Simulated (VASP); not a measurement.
# RuBr2 in VASP: a series of runs

RuBr2 is run at these levels: PBE, LDA, PBEsol; tasks: single point, relaxation of cell and atoms.

All numbers are computed with VASP 6.6.1; they aren't measurements. Logs are shortened: lines on timing, memory, paths and dates and some standing lists are left out, and cuts for length are marked.

## Step 1: The cell of the first run

The cell holds a slab with vacuum, 3 atoms: a = 3.778 Å, b = 3.778 Å, c = 30.200 Å, α = 90.00°, β = 90.00°, γ = 120.00°.

## Step 2: Single point, PBE

File INCAR:

```
SYSTEM = RuBr2
PREC = Accurate
ENCUT = 520
EDIFF = 1E-6
ISMEAR = -1
SIGMA = 0.02
LREAL = .False.
LASPH = .True.
NELM = 80
ALGO = Normal
ISIF = 2
LWAVE = .False.
LCHARG = .False.
LDIPOL = .True.
IDIPOL = 3
DIPOL = 0.5 0.5 0.298
GGA = PE
NBANDS = 21
```

File KPOINTS:

```
regular mesh
0
Gamma
  6 6 1
  0 0 0
```

File POSCAR:

```
RuBr2
1.0
    3.7782274125      0.0000000000      0.0000000000
   -1.8891137062      3.2720409205      0.0000000000
    0.0000000000      0.0000000000     30.2001116944
Ru Br
1 2
Direct
    0.0000000000      0.0000000000      0.2980121428
    0.3333333333      0.6666666667      0.3414446077
    0.6666666667      0.3333333333      0.2545796780
```

Potentials or basis: VASP PAW PBE potentials, release 64 (Ru_pv, Br).

Command:

```sh
$ cat potpaw_PBE.64/Ru_pv/POTCAR potpaw_PBE.64/Br/POTCAR > POTCAR
$ mpirun -np 1 vasp_std > vasp.out
```

OUTCAR:

```text
SYSTEM = RuBr2
   PREC = Accurate
   ENCUT = 520
   EDIFF = 1E-6
   ISMEAR = -1
   LREAL = .False.
   LASPH = .True.
   NELM = 80
   ISIF = 2
   GGA = PE

 ion  position               nearest neighbor table
   1  0.000  0.000  0.298-   3 2.55   3 2.55   3 2.55   2 2.55   2 2.55   2 2.55
   2  0.333  0.667  0.341-   1 2.55   1 2.55   1 2.55
   3  0.667  0.333  0.255-   1 2.55   1 2.55   1 2.55

  LATTYP: Found a hexagonal cell.
 ALAT       =     3.7782274125
 C/A-ratio  =     7.9931958554

  Lattice vectors:

 A1 = (   3.7782274125,   0.0000000000,   0.0000000000)
 A2 = (  -1.8891137062,   3.2720409205,   0.0000000000)
 A3 = (   0.0000000000,   0.0000000000,  30.2001116944)

Analysis of symmetry for initial positions (statically):
=====================================================================
 Subroutine PRICEL returns:
 Original cell was already a primitive cell.

 Routine SETGRP: Setting up the symmetry group for a
 hexagonal supercell.

 Subroutine GETGRP returns: Found 12 space group operations
 (whereof  6 operations were pure point group operations)
 out of a pool of 24 trial point group operations.

The static configuration has the point symmetry C_3v.
 The point group associated with its full space group is D_3d.

Analysis of symmetry for dynamics (positions and initial velocities):
=====================================================================
 Subroutine PRICEL returns:
 Original cell was already a primitive cell.

 Routine SETGRP: Setting up the symmetry group for a
 hexagonal supercell.

 Subroutine GETGRP returns: Found 12 space group operations
 (whereof  6 operations were pure point group operations)
 out of a pool of 24 trial point group operations.

The dynamic configuration has the point symmetry C_3v.
 The point group associated with its full space group is D_3d.

 Subroutine INISYM returns: Found 12 space group operations
 (whereof  6 operations are pure point group operations),
 and found     1 'primitive' translations

----------------------------------------------------------------------------------------

                                     Primitive cell

  volume of cell :     373.3493

  direct lattice vectors                    reciprocal lattice vectors
     3.778227413  0.000000000  0.000000000     0.264674381  0.152809825  0.000000000
    -1.889113706  3.272040920  0.000000000     0.000000000  0.305619650  0.000000000
     0.000000000  0.000000000 30.200111694     0.000000000  0.000000000  0.033112460

  length of vectors
     3.778227413  3.778227412 30.200111694     0.305619650  0.305619650  0.033112460

  position of ions in fractional coordinates (direct lattice)
     0.000000000  0.000000000  0.298012143
     0.333333333  0.666666667  0.341444608
     0.666666667  0.333333333  0.254579678

  ion indices of the primitive-cell ions
   primitive index   ion index
                 1           1
                 2           2
                 3           3

----------------------------------------------------------------------------------------

 KPOINTS: regular mesh

Automatic generation of k-mesh.
 Grid dimensions read from file:
 generate k-points for:    6    6    1

 Generating k-lattice:

  Cartesian coordinates                     Fractional coordinates (reciprocal lattice)
     0.044112397  0.025468304  0.000000000     0.166666667  0.000000000  0.000000000
     0.000000000  0.050936608  0.000000000     0.000000000  0.166666667  0.000000000
     0.000000000  0.000000000  0.033112460     0.000000000  0.000000000  1.000000000

  Length of vectors
     0.050936608  0.050936608  0.033112460

  Shift w.r.t. Gamma in fractional coordinates (k-lattice)
     0.000000000  0.000000000  0.000000000

 Subroutine IBZKPT returns following result:
 ===========================================

 Found      7 irreducible k-points:

 Following reciprocal coordinates:
            Coordinates               Weight
  0.000000  0.000000  0.000000      1.000000
  0.166667 -0.000000  0.000000      6.000000
  0.333333 -0.000000  0.000000      6.000000
  0.500000 -0.000000  0.000000      3.000000
  0.166667  0.166667  0.000000      6.000000
  0.333333  0.166667  0.000000     12.000000
  0.333333  0.333333  0.000000      2.000000
   k-points           NKPTS =      7   k-points in BZ     NKDIM =      7   number of bands    NBANDS=     21
   number of dos      NEDOS =    301   number of ions     NIONS =      3
   total plane-waves  NPLWV = 188160
   dimension x,y,z NGX =    28 NGY =   28 NGZ =  240
   dimension x,y,z NGXF=    56 NGYF=   56 NGZF=  480
   ions per type =               1   2
   NGX,Y,Z   is equivalent  to a cutoff of  12.32, 12.32, 13.21 a.u.
   NGXF,Y,Z  is equivalent  to a cutoff of  24.64, 24.64, 26.42 a.u.
 SYSTEM =  RuBr2
   PREC   = accura    normal or accurate (medium, high low for compatibility)
   ISTART =      0    job   : 0-new  1-cont  2-samecut
   ICHARG =      2    charge: 1-file 2-atom 10-const
   ISPIN  =      1    spin polarized calculation?
   LNONCOLLINEAR =      F non collinear calculations
   LSORBIT =      F    spin-orbit coupling
   LASPH  =      T    aspherical Exc in radial PAW
   ENCUT  =  520.0 eV  38.22 Ry    6.18 a.u.   7.02  7.02 56.15*2*pi/ulx,y,z
   NELM   =     80;   NELMIN=  2; NELMDL= -5     # of ELM steps
   EDIFF  = 0.1E-05   stopping-criterion for ELM
   LREAL  =      F    real-space projection
   EDIFFG = 0.1E-04   stopping-criterion for IOM
   NSW    =      0    number of steps for IOM
   IBRION =     -1    ionic relax: 0-MD 1-quasi-New 2-CG
   NFREE  =      0    steps in history (QN), initial steepest desc. (CG)
   ISIF   =      2    stress and relaxation
   ISYM   =      2    0-nonsym 1-usesym 2-fastsym
   POTIM  = 0.5000    time-step for ionic-motion
   TEBEG  =    0.0;   TEEND  =   0.0 temperature during run
   PSTRESS=    0.0 pullay stress
   NELECT =      28.0000    total number of electrons
   NUPDOWN=      -1.0000    fix difference up-down
   EMIN   =  10.00;   EMAX   =-10.00  energy-range for DOS
   EFERMI =   0.00;   METHOD = LEGACY
   ISMEAR =    -1;   SIGMA  =   0.02  broadening in eV -4-tet -1-fermi 0-gaus
   EFERMI_NEDOS =   21; number of points for ismear=-14 and -15
   IALGO  =     38    algorithm
   IMIX   =      4    mixing-type and parameters
     AMIX     =   0.40;   BMIX     =  1.00
     AMIX_MAG =   1.60;   BMIX_MAG =  1.00
  volume/ion in A,a.u.               =     124.45       839.83
  Fermi-wavevector in a.u.,A,eV,Ry     =   0.690381  1.304632  6.484896  0.476626
  Thomas-Fermi vector in A             =   1.771734
   LORBIT       =      0    0 simple, 1 ext, 2 COOP (PROOUT), +10 PAW based schemes
   GGA     = PE    functional components
   LHFCALC =     F    Hartree Fock is set to
   AEXX    =    0.0000 exact exchange contribution
   IVDW    =     0    specifies the selected vdW correction
   LEPSILON=     F    determine dielectric tensor
   LRPA    =     F    only Hartree local field effects (RPA)
 non-spin polarized calculation
  energy-cutoff  :      520.00
  volume of cell :      373.35
 maximum number of plane-waves:     10079
   NGX = 15   NGY = 15   NGZ =113

 dipolmoment           0.000000      0.000000     -0.000001 electrons x Angstroem

 number of electron      27.9999991 magnetization

 dipolmoment           0.000000      0.000000      0.000000 electrons x Angstroem

 Free energy of the ion-electron system (eV)
  ---------------------------------------------------
  ext. energy  EPLUGINS =         0.00000000
  ---------------------------------------------------
  free energy    TOTEN  =       -12.76468299 eV

  energy without entropy =      -12.76468299  energy(sigma->0) =      -12.76468299

 E-fermi :  -2.5427     XC(G=0):  -2.1777

 val. band max:       -2.9938287359   @ k =   0.1667  -0.0000   0.0000
 cond. band min:      -1.7737968273   @ k =   0.1667  -0.0000   0.0000
 fundamental gap:      1.2200319087
 Fermi energy:        -2.5426863963

 k-point     1 :       0.0000    0.0000    0.0000
  band No.  band energies     occupation
      1     -44.9004      2.00000
      2     -44.9004      2.00000
      3     -44.8292      2.00000
      4     -19.6967      2.00000
      5     -18.7625      2.00000
      6      -8.7886      2.00000
      7      -8.0924      2.00000
      8      -8.0924      2.00000
      9      -5.9211      2.00000
     10      -5.6022      2.00000
     11      -5.6022      2.00000
     12      -4.1075      2.00000
     13      -4.1075      2.00000
     14      -3.1683      2.00000
     15      -1.0734      0.00000
     16      -1.0734      0.00000
     17       0.4741      0.00000
     18       1.3119      0.00000
     19       1.6873      0.00000
     20       1.7381      0.00000
     21       2.0871      0.00000

 k-point     2 :       0.1667   -0.0000    0.0000
  band No.  band energies     occupation
      1     -44.9071      2.00000
      2     -44.9019      2.00000
      3     -44.8280      2.00000
      4     -19.5318      2.00000
      5     -18.7674      2.00000
      6      -8.5879      2.00000
      7      -8.3505      2.00000
      8      -7.9773      2.00000
      9      -6.7552      2.00000
     10      -6.1096      2.00000
     11      -5.6503      2.00000
     12      -3.9388      2.00000
     13      -3.6310      2.00000
     14      -2.9938      2.00000
     15      -1.7738      0.00000
     16      -1.2746      0.00000
     17       1.2098      0.00000
     18       1.7020      0.00000
     19       2.1489      0.00000
     20       2.4491      0.00000
     21       2.6479      0.00000

 k-point     3 :       0.3333   -0.0000    0.0000
  band No.  band energies     occupation
      1     -44.9204      2.00000
      2     -44.9050      2.00000
      3     -44.8256      2.00000
      4     -19.1629      2.00000
      5     -18.7907      2.00000
      6      -8.8979      2.00000
      7      -8.3772      2.00000
      8      -7.7633      2.00000
      9      -7.4746      2.00000
     10      -6.6625      2.00000
     11      -6.0116      2.00000
     12      -3.9788      2.00000
     13      -3.3750      2.00000
     14      -3.0816      2.00000
     15      -1.6603      0.00000
     16      -1.2858      0.00000
     17       1.8940      0.00000
     18       2.6459      0.00000
     19       3.0824      0.00000
     20       3.2796      0.00000
     21       3.4369      0.00000

 k-point     4 :       0.5000   -0.0000    0.0000
  band No.  band energies     occupation
      1     -44.9271      2.00000
      2     -44.9066      2.00000
      3     -44.8243      2.00000
      4     -18.8982      2.00000
      5     -18.8666      2.00000
      6      -9.3977      2.00000
      7      -8.2560      2.00000
      8      -7.6896      2.00000
      9      -7.2352      2.00000
     10      -6.8109      2.00000
     11      -6.4971      2.00000
     12      -4.0433      2.00000
     13      -3.4478      2.00000
     14      -3.3010      2.00000
     15      -1.1757      0.00000
     16      -1.1413      0.00000
     17       2.0601      0.00000
     18       2.2987      0.00000
     19       3.8702      0.00000
     20       4.3316      0.00000
     21       4.7975      0.00000

 k-point     5 :       0.1667    0.1667    0.0000
  band No.  band energies     occupation
      1     -44.9158      2.00000
      2     -44.9055      2.00000
      3     -44.8262      2.00000
      4     -19.2643      2.00000
      5     -18.7795      2.00000
      6      -8.4958      2.00000
      7      -8.4922      2.00000
      8      -7.8927      2.00000
      9      -7.3999      2.00000
     10      -6.8498      2.00000
     11      -5.7666      2.00000
     12      -3.7184      2.00000
     13      -3.3799      2.00000
     14      -3.0706      2.00000
     15      -1.7029      0.00000
     16      -1.7006      0.00000
     17       2.2099      0.00000
     18       2.2973      0.00000
     19       2.9493      0.00000
     20       3.1832      0.00000
     21       3.5084      0.00000

 k-point     6 :       0.3333    0.1667    0.0000
  band No.  band energies     occupation
      1     -44.9236      2.00000
      2     -44.9100      2.00000
      3     -44.8243      2.00000
      4     -18.9514      2.00000
      5     -18.8143      2.00000
      6      -9.0496      2.00000
      7      -8.4127      2.00000
      8      -7.7498      2.00000
      9      -7.3442      2.00000
     10      -7.1795      2.00000
     11      -6.4279      2.00000
     12      -3.7300      2.00000
     13      -3.3959      2.00000
     14      -3.2117      2.00000
     15      -1.5996      0.00000
     16      -1.3174      0.00000
     17       2.6179      0.00000
     18       3.3662      0.00000
     19       3.6085      0.00000
     20       4.2880      0.00000
     21       4.5187      0.00000

 k-point     7 :       0.3333    0.3333    0.0000
  band No.  band energies     occupation
      1     -44.9189      2.00000
      2     -44.9189      2.00000
      3     -44.8237      2.00000
      4     -18.8339      2.00000
      5     -18.8338      2.00000
      6      -8.6352      2.00000
      7      -8.4850      2.00000
      8      -8.4850      2.00000
      9      -7.0578      2.00000
     10      -7.0578      2.00000
     11      -6.9979      2.00000
     12      -3.7691      2.00000
     13      -3.1746      2.00000
     14      -3.1746      2.00000
     15      -1.5773      0.00000
     16      -1.5773      0.00000
     17       3.5263      0.00000
     18       4.2832      0.00000
     19       4.2832      0.00000
     20       4.6008      0.00000
     21       5.0079      0.00000

------------------------ aborting loop because EDIFF is reached ----------------------------------------

 vacuum level on the upper side and lower side of the slab       (xc-potential included)        -0.006        -0.006

  FORCE on cell =-STRESS in cart. coord.  units (eV):
  Direction    XX          YY          ZZ          XY          YZ          ZX
  --------------------------------------------------------------------------------------
  -------------------------------------------------------------------------------------
  Total        0.0088316      0.0088316      0.0000152      0.0000000      0.0000000     -0.0000000
  in kB        0.0378997      0.0378997      0.0000654      0.0000000      0.0000000     -0.0000000
  external PRESSURE =       0.0252882 kB  Pullay stress =       0.0000000 kB

 VOLUME and BASIS-vectors are now :
 -----------------------------------------------------------------------------
  energy-cutoff  :      520.00
  volume of cell :      373.35
      direct lattice vectors                 reciprocal lattice vectors
     3.778227413  0.000000000  0.000000000     0.264674381  0.152809825  0.000000000
    -1.889113706  3.272040920  0.000000000     0.000000000  0.305619650  0.000000000
     0.000000000  0.000000000 30.200111694     0.000000000  0.000000000  0.033112460

 POSITION                                       TOTAL-FORCE (eV/Angst)
 -----------------------------------------------------------------------------------
      0.00000      0.00000      9.00000        -0.000000     -0.000000      0.000000
     -0.00000      2.18136     10.31167        -0.000000      0.000000      0.004828
      1.88911      1.09068      7.68833         0.000000     -0.000000     -0.004828
 -----------------------------------------------------------------------------------
    total drift:                               -0.000000      0.000000     -0.000050

  FREE ENERGIE OF THE ION-ELECTRON SYSTEM (eV)
  ---------------------------------------------------
  free  energy   TOTEN  =       -12.7646829911 eV

  energy  without entropy=      -12.7646829910  energy(sigma->0) =      -12.76468299

 vacuum level on the upper side and lower side of the slab         1.751         1.751
```

Wall time 2 min (1 thread of Oxide Virtual Turin-like, shared host); peak memory 0.43 GiB.

What came out:

* Free energy: -12.7647 eV
* Largest force: 0.005 eV/Å
* Band gap on the k mesh: 1.22 eV

Forces in eV/Å, atoms in the order of the input:
```
Ru   0.000  0.000  0.000
Br   0.000  0.000  0.005
Br   0.000  0.000 -0.005
```

## Step 3: Relaxation of cell and atoms, PBE

This run uses another cell than the first one.

File INCAR:

```
SYSTEM = RuBr2
ALGO     = Normal         ! electronic algorithm
DIPOL    = 0.5 0.5 0.500
EDIFF    = 1E-7           ! SCF threshold, eV
EDIFFG   = -0.005         ! ionic threshold
ENCUT    = 600            ! plane-wave cutoff, eV
GGA      = PE             ! functional
IBRION   = 2              ! ionic algorithm
IDIPOL   = 3            
ISIF     = 3              ! what is computed and relaxed
ISMEAR   = -1             ! smearing method
LASPH    = .True.         ! aspherical terms in the spheres
LCHARG   = .False.        ! write CHGCAR
LDIPOL   = .True.       
LREAL    = .False.        ! projectors in reciprocal space
LWAVE    = .False.        ! write WAVECAR
NELM     = 60             ! most SCF steps
NSW      = 80             ! ionic steps
PREC     = Accurate       ! precision mode
SIGMA    = 0.02           ! smearing width, eV
```

File KPOINTS:

```
k-points
0
Gamma
  6 6 1
  0 0 0
```

File POSCAR:

```
RuBr2
1.0
    3.9376770400      0.0000000000      0.0000000000
   -1.9688385200      3.4101283485      0.0000000000
    0.0000000000      0.0000000000     18.0000000000
Ru Br
1 2
Direct
    0.0000000000      0.0000000000      0.5000000000
    0.3333333333      0.6666666667      0.5888904402
    0.6666666667      0.3333333333      0.4111095598
```

Potentials or basis: VASP PAW PBE potentials, release 64 (Ru_pv, Br).

Command:

```sh
$ cat potpaw_PBE.64/Ru_pv/POTCAR potpaw_PBE.64/Br/POTCAR > POTCAR
$ mpirun -np 1 vasp_std > vasp.out
```

Run time: 12 min. Hardware: 1 thread of Oxide Virtual Turin-like, shared host; peak memory 0.39 GiB.

It converged, with:

* Free energy: -12.7685 eV
* Relaxed cell: a = 3.779 Å, b = 3.779 Å, c = 15.912 Å, α = 90.00°, β = 90.00°, γ = 120.00°
* Space group after relaxing (to 0.1 Å): P-3m1 (No. 164)
* Energy gained by relaxing: 308.3 meV/atom
* Ionic steps: 9
* Band gap on the k mesh: 1.22 eV

Forces on the atoms (eV/Å):
```
Ru   0.000  0.000  0.000
Br   0.000  0.000  0.003
Br   0.000  0.000 -0.003
```

The path:
| step | energy change (eV) | largest force (eV/Å) | pressure (GPa) | volume (Å³) |
| --- | --- | --- | --- | --- |
| 1 | 0.0000 | 1.9672 | -3.63 | 241.70 |
| 2 | -0.7928 | 0.4585 | 2.40 | 183.32 |
| 3 | -0.8708 | 0.3463 | 0.18 | 194.20 |
| 4 | -0.8708 | 0.2900 | 0.33 | 193.32 |
| 5 | -0.9089 | 0.1522 | 0.21 | 194.78 |
| 6 | -0.9249 | 0.0352 | 0.06 | 196.44 |
| 7 | -0.9249 | 0.0275 | 0.06 | 196.38 |
| 8 | -0.9248 | 0.0295 | -0.08 | 197.22 |
| 9 | -0.9250 | 0.0027 | 0.00 | 196.74 |

Final structure:
```
Ru Br
1.0
     3.77854    0.00000    0.00000
    -1.88927    3.27231    0.00000
     0.00000    0.00000   15.91172
Ru Br
1 2
Direct
  0.00000 0.00000 0.50000
  0.33333 0.66667 0.58244
  0.66667 0.33333 0.41757
```

Levels at points of the mesh, in eV from the valence-band top:
```tsv
k point	band 11	band 12	band 13	band 14	band 15	band 16	band 17	band 18
(0.00, 0.00, 0.00)	-2.61	-1.11	-1.11	-0.17	1.92	1.92	3.45	4.41
(0.50, 0.00, 0.00)	-3.50	-1.05	-0.45	-0.31	1.82	1.85	5.05	5.29
```

Caveat: the volume moved by over 15 % at a fixed basis, so the end points are rough.

(Part 1 of 2 ends here.)

Checking the settings:

A setting needs another look in one of the VASP runs behind these results (RuBr2, PBE, 6×6×1 mesh). ISIF = 3 relaxes the whole cell, including the vector across the vacuum. That length has no physical value to relax to, so the relaxed volume means nothing, and if the vacuum shrinks the periodic images begin to interact. Only the in-plane vectors should relax.

So the calculation was run again with this line in the INCAR, and nothing else changed:

```
LATTICE_CONSTRAINTS = .TRUE. .TRUE. .FALSE.
```

|  | first run | second run |
| --- | --- | --- |
| length of the vector across the vacuum (Å) | 15.912 | 18.000 |
| relaxed length of the first cell vector (Å) | 3.779 | 3.778 |
| relaxed length of the second cell vector (Å) | 3.779 | 3.778 |
| gap on the k mesh (eV) | 1.22 | 1.22 |

The first run's third vector and volume are artefacts of the relaxation. The in-plane vectors agree to 0.002 Å, so those stand.

Both runs used VASP 6.6.1, the later one in a build with local bug fixes that don't change this comparison. The second took 6.0 min on one core of an Intel Xeon 6975P-C, on a shared host.
